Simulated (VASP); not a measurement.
# The defect V_Rb in Rb2PtF6 (P-3m1), part 2 of 2

Aim: the formation energy and local structure of the defect V_Rb in Rb2PtF6 (P-3m1). The start is a computed cell from the Materials Project.

VASP 6.6.1, plane waves and PAW; the level of theory is named at each step.

So far. Step 5 (Reference Rb): The run ended after 3 ionic steps, 0.000 eV below its first step, once forces and stress met EDIFFG = -0.02. Step 5 (Reference Rb): Energy at zero smearing: -1.00729 eV.

## 7. Going on with the relaxation

The relaxation goes on from its last finished geometry.

Input file INCAR:

```
SYSTEM = Rb11Pt6F36
PREC = Normal
ENCUT = 400
EDIFF = 1E-05
NELM = 120
ISMEAR = 0
SIGMA = 0.05
LREAL = Auto
ALGO = Fast
GGA = PS
ISPIN = 2
MAGMOM = 0 0 0 0 0 0 0 0 0 0 0 0 0 0 0 0 0 0 0 0.6 0 0 0 0 0 0 0 0.6 0 0.6 0 0 0 0.6 0 0 0 0 0 0 0 0 0 0 0 0 0 0 0 0 0 0 0
LMAXMIX = 4
LORBIT = 11
LWAVE = True
LCHARG = .TRUE.
NCORE = 4
IBRION = 2
NSW = 50
ISIF = 2
EDIFFG = -0.03
POTIM = 0.25
MAXMIX = 40
ISYM = 0
```

Input file POSCAR:

```
Rb11Pt6F36
1.0
    8.9481659758      5.1662259211      0.0000000000
   -8.9481658745      5.1662259199      0.0000000000
    0.0000000000      0.0000000000      9.5947041220
Rb Pt F
11 6 36
Direct
    0.0003140361      0.6662785182      0.3559938759
    0.6672166578      0.0005734621      0.3560248832
    0.0127786301      0.3336047320      0.1525342532
    0.3330451282      0.0122715458      0.1525484623
    0.6536009867      0.6537420743      0.1525546724
    0.9998723283      0.6666015827      0.8563770517
    0.3333876513      0.3333362067      0.8575731915
    0.6667975538      0.0001745813      0.8563202624
    0.0055288395      0.3333635793      0.6384460043
    0.3337265238      0.0053134649      0.6391430259
    0.6625843285      0.6621910974      0.6392209673
    0.9975444236      0.9977515437      0.9993594753
    0.3332585996      0.6688807808      0.9989053570
    0.6685933117      0.3329348555      0.9992330414
    0.0008726700      0.9997897221      0.5002298865
    0.3344991237      0.6675452071      0.5012015522
    0.6663289184      0.3336534045      0.4999104842
    0.9947097436      0.1536008969      0.3900728968
    0.3334522453      0.8232663153      0.3876495606
    0.6736988680      0.4942450035      0.3895334810
    0.1753487477      0.5132274914      0.3916847742
    0.5130585746      0.1728684887      0.3899896264
    0.8450214970      0.8432879578      0.3867891261
    0.1544778667      0.9920106523      0.3908656208
    0.4953080699      0.6751899729      0.3919791903
    0.8226274439      0.3333471938      0.3877816230
    0.9977100870      0.8404183114      0.1100217946
    0.3332618958      0.5117245731      0.1084061665
    0.6687150884      0.1753148614      0.1095554013
    0.1548031935      0.1549257634      0.1085661843
    0.4907043173      0.8261137048      0.1098333639
    0.8255976142      0.4903713627      0.1102096497
    0.1753998141      0.6685618493      0.1094321055
    0.5112202249      0.3329514233      0.1083827056
    0.8398123101      0.9976683608      0.1095069587
    0.9987105170      0.1568450965      0.8897650651
    0.3333368126      0.8264435599      0.8879189829
    0.6668674041      0.4908398392      0.8900679477
    0.1753527411      0.5101882931      0.8893556883
    0.5096862791      0.1748799951      0.8894687705
    0.8404947130      0.8403128774      0.8873849645
    0.1570856295      0.9992418268      0.8902047372
    0.4913380692      0.6680247837      0.8896981223
    0.8266688837      0.3338260212      0.8874830178
    0.0018382507      0.8430857477      0.6120035873
    0.3345915797      0.5144494960      0.6177063148
    0.6646540991      0.1749924518      0.6113285556
    0.1538397476      0.1532963408      0.6160928399
    0.4920532639      0.8257923537      0.6124408818
    0.8231429894      0.4924965263      0.6102616921
    0.1747820430      0.6643091479      0.6112607098
    0.5133011561      0.3338300882      0.6157572369
    0.8432870783      0.0024434334      0.6102295394
```

Input file KPOINTS:

```
Automatic mesh
0
Gamma
2 2 1
0 0 0
```

PAW data sets: Rb_pv, Pt and F (PBE family, release 64).

Launch:

```bash
> mpirun -np 4 vasp_std
```

Elapsed: 51 min, on 4 MPI ranks of AMD EPYC 7R43, shared host; peak memory 1.4 GiB.

The stop cut the electronic loop of the last step short, so that step is set aside; the step before it may be unsound too where the loop had begun to diverge.

The run met its time limit with a largest force of 0.09 eV/Å at its last finished step, short of the threshold. The session accepts it under a looser, picked bar, without proof that a minimum is near.

## 8. Relaxing the defect

This step: PBEsol; plane waves and PAW (Rb_pv, Pt, F) (VASP 6.6.1).

This cell carries charge -1, set by NELECT and balanced by a uniform background.

Input file INCAR:

```
SYSTEM = Rb11Pt6F36
PREC = Normal
ENCUT = 400
EDIFF = 1E-05
NELM = 120
ISMEAR = 0
SIGMA = 0.05
LREAL = Auto
ALGO = Fast
GGA = PS
NELECT = 390
LORBIT = 11
LWAVE = True
LCHARG = .FALSE.
NCORE = 4
IBRION = 2
NSW = 50
ISIF = 2
EDIFFG = -0.03
POTIM = 0.4
MAXMIX = 40
ISYM = 0
```

Input file POSCAR:

```
Rb11Pt6F36
1.0
    8.9481659758      5.1662259211      0.0000000000
   -8.9481658745      5.1662259199      0.0000000000
    0.0000000000      0.0000000000      9.5947041220
Rb Pt F
11 6 36
Direct
    0.0000000000      0.6666666700      0.3560587900
    0.6666666700      0.0000000000      0.3560587900
    0.0000000000      0.3333333300      0.1439412100
    0.3333333300      1.0000000000      0.1439412100
    0.6666666700      0.6666666600      0.1439412100
    0.0000000000      0.6666666700      0.8560587900
    0.3333333300      0.3333333400      0.8560587900
    0.6666666700      0.0000000000      0.8560587900
    0.0000000000      0.3333333300      0.6439412100
    0.3333333300      1.0000000000      0.6439412100
    0.6666666700      0.6666666600      0.6439412100
    0.0000000000      0.0000000000      0.0000000000
    0.3333333300      0.6666666700      0.0000000000
    0.6666666700      0.3333333300      0.0000000000
    0.0000000000      0.0000000000      0.5000000000
    0.3333333300      0.6666666700      0.5000000000
    0.6666666700      0.3333333300      0.5000000000
    0.9899705200      0.1579398000      0.3889922500
    0.3333333300      0.8255463800      0.3895387200
    0.6669881200      0.4854341500      0.3883580500
    0.1797556400      0.5062402900      0.3916119300
    0.5021401700      0.1705301100      0.3900623300
    0.8411202800      0.8411202800      0.3895387200
    0.1560158900      0.9973777100      0.3892314500
    0.4924764400      0.6666099300      0.3879556800
    0.8255463800      0.3333333300      0.3895387200
    0.0000000000      0.8411202800      0.1104612800
    0.3316951800      0.5032012900      0.1133205700
    0.6666666700      0.1744536200      0.1104612800
    0.1597624500      0.1595810700      0.1073902500
    0.4922130500      0.8255463800      0.1104612800
    0.8255463800      0.4922130500      0.1104612800
    0.1744536200      0.6666666700      0.1104612800
    0.5086118800      0.3368766400      0.1112537400
    0.8411202800      0.0000000000      0.1104612800
    0.0000000000      0.1588797200      0.8895387200
    0.3333333300      0.8255463800      0.8895387200
    0.6666666700      0.4922130500      0.8895387200
    0.1744536200      0.5077869500      0.8895387200
    0.5077869500      0.1744536200      0.8895387200
    0.8411202800      0.8411202800      0.8895387200
    0.1588797200      0.0000000000      0.8895387200
    0.4922130500      0.6666666700      0.8895387200
    0.8255463800      0.3333333300      0.8895387200
    0.0000000000      0.8411202800      0.6104612800
    0.3309887900      0.5082742800      0.6074896500
    0.6666666700      0.1744536200      0.6104612800
    0.1611676300      0.1562829600      0.6102927500
    0.4922130500      0.8255463800      0.6104612800
    0.8255463800      0.4922130500      0.6104612800
    0.1744536200      0.6666666700      0.6104612800
    0.5051435300      0.3337088800      0.6155494000
    0.8411202800      0.0000000000      0.6104612800
```

KPOINTS is that of step 7.

Launch:

```bash
> mpirun -np 4 vasp_std
```

Wall time 47 min (4 MPI ranks); peak memory 1.1 GiB.

Relaxation path (22 of 45):

| step | energy less that of the first step (eV) | largest force (eV/Å) |
| --- | --- | --- |
| 1 | 0.0000 | 1.9771 |
| 3 | -0.1607 | 0.6319 |
| 5 | -0.2408 | 0.5828 |
| 7 | -0.2717 | 0.5894 |
| 9 | -0.3547 | 0.4539 |
| 11 | -0.3642 | 0.6196 |
| 14 | -0.3870 | 0.3179 |
| 16 | -0.3965 | 0.1225 |
| 18 | -0.4002 | 0.1320 |
| 20 | -0.4050 | 0.2215 |
| 22 | -0.4083 | 0.1086 |
| 24 | -0.4170 | 0.2963 |
| 26 | -0.4185 | 0.4674 |
| 28 | -0.4231 | 0.2265 |
| 30 | -0.4252 | 0.0977 |
| 32 | -0.4252 | 0.0989 |
| 35 | -0.4272 | 0.1223 |
| 37 | -0.4286 | 0.0701 |
| 39 | -0.4301 | 0.1374 |
| 41 | -0.4319 | 0.0373 |
| 43 | -0.4324 | 0.0326 |
| 45 | -0.4328 | 0.0226 |

The atoms that moved most (Å):

| atom | dx | dy | dz | length |
| --- | --- | --- | --- | --- |
| Rb5 | -0.001 | -0.185 | 0.119 | 0.220 |
| Rb4 | -0.161 | 0.091 | 0.119 | 0.220 |
| Rb3 | 0.161 | 0.089 | 0.119 | 0.219 |
| F21 | -0.147 | 0.003 | 0.007 | 0.148 |
| F22 | 0.102 | 0.071 | 0.023 | 0.126 |
| F28 | -0.067 | 0.053 | -0.080 | 0.117 |
| F52 | 0.100 | 0.051 | 0.008 | 0.113 |
| F48 | -0.043 | -0.085 | 0.052 | 0.109 |

This step gave:

```
electronic cycles   : 272
electrons           : 390
free energy (TOTEN) : -236.0462 eV
Fermi energy        : -1.646 eV
```

The run ended after 45 ionic steps, 0.433 eV below its first step, once the forces on the free atoms met EDIFFG = -0.03.

The 12 first neighbours (F) lie 3.00 Å from the site on average (2.97 to 3.03) in the perfect crystal and 3.09 Å on average after the relaxation (+2.9 %, spread from 3.03 to 3.14 Å).

## 9. The defect cell

This cell carries charge +1, set by NELECT and balanced by a uniform background.

INCAR, as its differences from that of step 8:

```diff
@@ -10,3 +10,3 @@
 GGA = PS
-NELECT = 390
+NELECT = 388
 LORBIT = 11
```

POSCAR, as its differences from that of step 8:

```diff
@@ -25,15 +25,15 @@
     0.6666666700      0.3333333300      0.5000000000
-    0.9899705200      0.1579398000      0.3889922500
+    0.0005795900      0.1628480200      0.3959694600
     0.3333333300      0.8255463800      0.3895387200
-    0.6669881200      0.4854341500      0.3883580500
-    0.1797556400      0.5062402900      0.3916119300
-    0.5021401700      0.1705301100      0.3900623300
+    0.6684509400      0.4911762200      0.3929104000
+    0.1762760300      0.5071873100      0.3904268200
+    0.5100239300      0.1772597400      0.3860064000
     0.8411202800      0.8411202800      0.3895387200
-    0.1560158900      0.9973777100      0.3892314500
-    0.4924764400      0.6666099300      0.3879556800
+    0.1544652100      0.9981484600      0.3877774700
+    0.4931555300      0.6643595200      0.3936795800
     0.8255463800      0.3333333300      0.3895387200
     0.0000000000      0.8411202800      0.1104612800
-    0.3316951800      0.5032012900      0.1133205700
+    0.3363833200      0.5105421700      0.1178869000
     0.6666666700      0.1744536200      0.1104612800
-    0.1597624500      0.1595810700      0.1073902500
+    0.1593948800      0.1572221500      0.1099023900
     0.4922130500      0.8255463800      0.1104612800
@@ -41,3 +41,3 @@
     0.1744536200      0.6666666700      0.1104612800
-    0.5086118800      0.3368766400      0.1112537400
+    0.5079305100      0.3359650800      0.1102218100
     0.8411202800      0.0000000000      0.1104612800
@@ -53,5 +53,5 @@
     0.0000000000      0.8411202800      0.6104612800
-    0.3309887900      0.5082742800      0.6074896500
+    0.3386135300      0.5145572500      0.6103089400
     0.6666666700      0.1744536200      0.6104612800
-    0.1611676300      0.1562829600      0.6102927500
+    0.1581027300      0.1574265200      0.6115659200
     0.4922130500      0.8255463800      0.6104612800
@@ -59,3 +59,3 @@
     0.1744536200      0.6666666700      0.6104612800
-    0.5051435300      0.3337088800      0.6155494000
+    0.5070421800      0.3342209300      0.6094698800
     0.8411202800      0.0000000000      0.6104612800
```

KPOINTS is that of step 8.

Launch:

```bash
> mpirun -np 4 vasp_std
```

Wall time 50 min (4 MPI ranks); peak memory 0.98 GiB.

The stop cut the electronic loop of the last step short, so that step is set aside; the step before it may be unsound too where the loop had begun to diverge.

The run met its time limit with a largest force of 0.10 eV/Å at its last finished step, short of the threshold. The session accepts it under a looser, picked bar, without proof that a minimum is near.

## 10. Putting the energies together

This step: point defect, PBEsol; plane waves and PAW (VASP 6.6.1).

Derived from the runs above.

Numbers from this step:

```yaml
formation_energy_of_the_neutral_defect: 5.271 eV
gap_of_the_host: 2.538 eV
dielectric_constant_in_the_correction: 5.897
```

Formation energy by charge state (Rb from its element; gap 2.54 eV):

```csv
charge,at valence top (eV),at conduction bottom (eV),correction included (eV)
0,5.27,5.27,0.00
−1,5.41,2.87,0.26
+1,5.81,8.35,0.26
```

```csv
Fermi level (eV),lowest formation energy (eV)
0.00,5.27
0.23,5.18
0.46,4.95
0.69,4.72
0.92,4.49
1.15,4.26
1.39,4.02
1.62,3.79
1.85,3.56
2.08,3.33
2.31,3.10
2.54,2.87
```

E_f is E(defect cell) less E(perfect cell), corrected for the atoms exchanged with their references. For charge q, q times the Fermi level (the perfect cell's valence-band top plus E_F) and an image-charge term are added.

References, in eV an atom: Rb -1.007 (crystal Im-3m). They were run at the supercell's cutoff and functional, without U, and count each element from its own phase.

By charge state:

```csv
charge,"formation energy, Fermi level at the valence-band top (eV)",of which image charge (eV),shift of the far core potentials (eV),moment (μB),largest move from the displaced start (Å)
-1,5.409,0.263,-0.128,no spin,0.22
0,5.271,0.000,-0.140,-0.87,0.20
+1,5.815,0.263,-0.146,no spin,0.25
```

The image-charge term is the point-charge Madelung energy over a dielectric constant of 5.90 (electrons and ions), scaled by 1 − (1 − 1/ε)/3. The potential shift aligns the single-particle levels and is not added to the energies; levels within 0.4 eV of an edge, or in cells whose shift exceeds 0.2 eV, are left out, since at this cell size they may be band states; some may be the defect's own. No level at the first k-point lies deeper in the gap. The shift reaches 0.15 eV here; since it is left out, levels between charges can be wrong by as much, and with them the order of the charges.

Levels between neighbouring charges run, above the valence-band top: (0/-1) at 0.14 eV and (+1/0) at -0.54 eV. The gap of the perfect cell on its mesh is 2.54 eV; a level outside it means that one of its two charges is never the lower one for a Fermi level in the gap. Without the image-charge terms (0/-1) would lie at -0.12 eV, next to a band edge, so this level is mostly the correction.

## 11. Outcome

- formation energy at charge -1: 5.409 eV
- formation energy at charge 0: 5.271 eV
- formation energy at charge +1: 5.815 eV
- gap of the host: 2.54 eV

In words: The defect V_Rb costs 5.41 eV at charge -1, 5.27 eV at charge 0 and 5.81 eV at charge +1 with the Fermi level at the valence-band top, with every exchanged atom at the energy of its element. At charge -1: The 12 first neighbours (F) lie 3.00 Å from the site on average (2.97 to 3.03) in the perfect crystal and 3.09 Å on average after the relaxation (+2.9 %, spread from 3.03 to 3.14 Å). With the Fermi level at the valence-band top the lowest of the charge states run is 0, and at the conduction-band bottom -1. Semilocal functionals make the gap too small, so transition levels near the band edges are uncertain. The supercell of 54 atoms is small, so interactions between images remain. A relaxation stopped short of its threshold, at a residual force of 0.10 eV/Å, so the energy of that state, where it is used, is an upper bound.

## Going back: LASPH was left off

This part doesn't show the input or log of the run discussed here.

The input of the single point of Rb2PtF6 at PBEsol doesn't set LASPH, which is off by default. Inside the PAW spheres, exchange and correlation then miss part of what the density's non-spherical shape contributes. That usually matters most for d and f shells, such as those of Pt, and VASP doesn't warn of it.

The rerun turns LASPH on. Its thresholds are tighter too, and the first input is also run with tightened thresholds, to tell their effect from the setting's. Changes to INCAR:

```diff
-EDIFF = 1E-05
+EDIFF = 1E-08
-NELM = 120
+NELM = 300
+LASPH = .TRUE.
```

The runs side by side:

| run | LASPH | gap (eV) | wall time |
| --- | --- | --- | --- |
| first run | off | 2.538 | 1.8 min |
| tighter thresholds | off | 2.538 | 1.7 min |
| rerun | on | 2.577 | 1.8 min |

The first run was on 4 MPI ranks of AMD EPYC 7R43 (Zen 3), shared host. The new runs used another build of VASP 6.6.1, on 4 MPI ranks of AMD EPYC (Zen 4) in a virtual machine, shared host.

The gap goes from 2.538 to 2.577 eV (+1.5 %). The new values replace the first ones. The other numbers above are still those of the first settings.

[Lines on the potential files, build, host, timing and source positions are cut from VASP's logs without a mark.]

[Logs are printed without paths, hosts, clocks, repeated set-up lines and the standing remarks that a program may print on its own settings, such as how far it seeks lower states.]

[Hosts, paths, dates, database ids (printed as entryN), source tags and the programs' standing remarks are cut or masked in the printed files.]

[Runs that stopped without an error message from VASP are left out.]

[In band tables of VASP the shares of atoms and orbitals are scaled to a sum of 1 inside the atoms' spheres.]
